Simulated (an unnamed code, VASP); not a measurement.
## One calculation of Cs3Hf, two programs

```
CELL_PARAMETERS angstrom
5.34154 0.00000 0.00000
0.00000 5.34154 0.00000
0.00000 0.00000 5.34154
ATOMIC_POSITIONS crystal
Cs 0.00000 0.50000 0.50000
Cs 0.50000 0.00000 0.50000
Cs 0.50000 0.50000 0.00000
Hf 0.00000 0.00000 0.00000
```

Alike in both runs: task relaxation of cell and atoms; functional PBE; k mesh 4 × 4 × 4; occupations gaussian, width 0.1 eV; no spin polarisation.

|  | VASP | unnamed code |
| --- | --- | --- |
| version | VASP 6.6.1 | unnamed code |
| potentials or method | VASP PAW PBE potentials, release 64 (Cs_sv, Hf_pv), cutoff 600 eV | scalar-relativistic, plane waves, PAW |
| valence electrons in the cell | 37 | 53 |

|  | VASP | unnamed code | unnamed code less VASP |
| --- | --- | --- | --- |
| gap on the k mesh at the Fermi level, each at its own relaxed structure (eV) | none | none | - |
| relaxed volume (Å³/atom) | 63.84 | 58.98 | -4.860 |
| relaxed length of the cell vector where the two differ most in proportion (Å) | 6.344 | 6.179 | -0.1653 |

A gap of «none» marks a metal or a gap that the smearing closes. One of these differences is far larger than is usual between the two programs; its cause wasn't traced. VASP's potentials hold 37 valence electrons a cell and the unnamed code's 53, so a difference there can come from the potentials and not from the codes.

Neither program's run includes spin-orbit coupling. Noted on VASP's run: the volume moved by over 15 %; too few bands were computed for a metal, which may touch its energy and stress.

Cost of the runs:

|  | VASP | unnamed code |
| --- | --- | --- |
| wall time | not given | 26 s |
| run on | 1 core | 1 thread |
| processor | Intel Xeon 6975P-C (Granite Rapids) | Arm Neoverse V1 |
| launch command | `mpirun -np 1 vasp_std > vasp.out` | `dft run input.yaml --threads 1 --pin off --max-ram 2560MiB --backend cpu --events-out ev --progress --plain --runs-dir out` |

Each time is that of a single run on a shared host, so it is rough. The unnamed code's time covers its whole relaxation, of 6 steps. The unnamed code was a development build.

Follow-up:

There is a warning in the output of the VASP run above:

```
Your highest band is occupied at some k-points! Unless you are
performing a calculation for an insulator or semiconductor, without
unoccupied bands, you have included TOO FEW BANDS!! Please increase
the parameter NBANDS in file INCAR to ensure that the highest band
is unoccupied at all k-points. It is always recommended to include
a few unoccupied bands to accelerate the convergence of
molecular-dynamics runs (even for insulators or semiconductors),
since the presence of unoccupied bands improves wavefunction
prediction and helps to suppress 'band-crossings'.
```

With 22 bands the highest one wasn't always empty. A run without an empty band can't tell whether further states should be occupied, and if they should, its results are off.

The run was repeated with this line in the INCAR, and nothing else changed:

```
NBANDS = 31
```

The warning no longer appears.

|  | first run | second run |
| --- | --- | --- |
| relaxed volume per atom (Å³) | 63.84 | 63.82 |
| relaxed length of the first cell vector (Å) | 6.344 | 6.343 |

Here the values hardly move, which could only be known by checking.

Both runs used VASP 6.6.1, the later one in a build with local bug fixes.
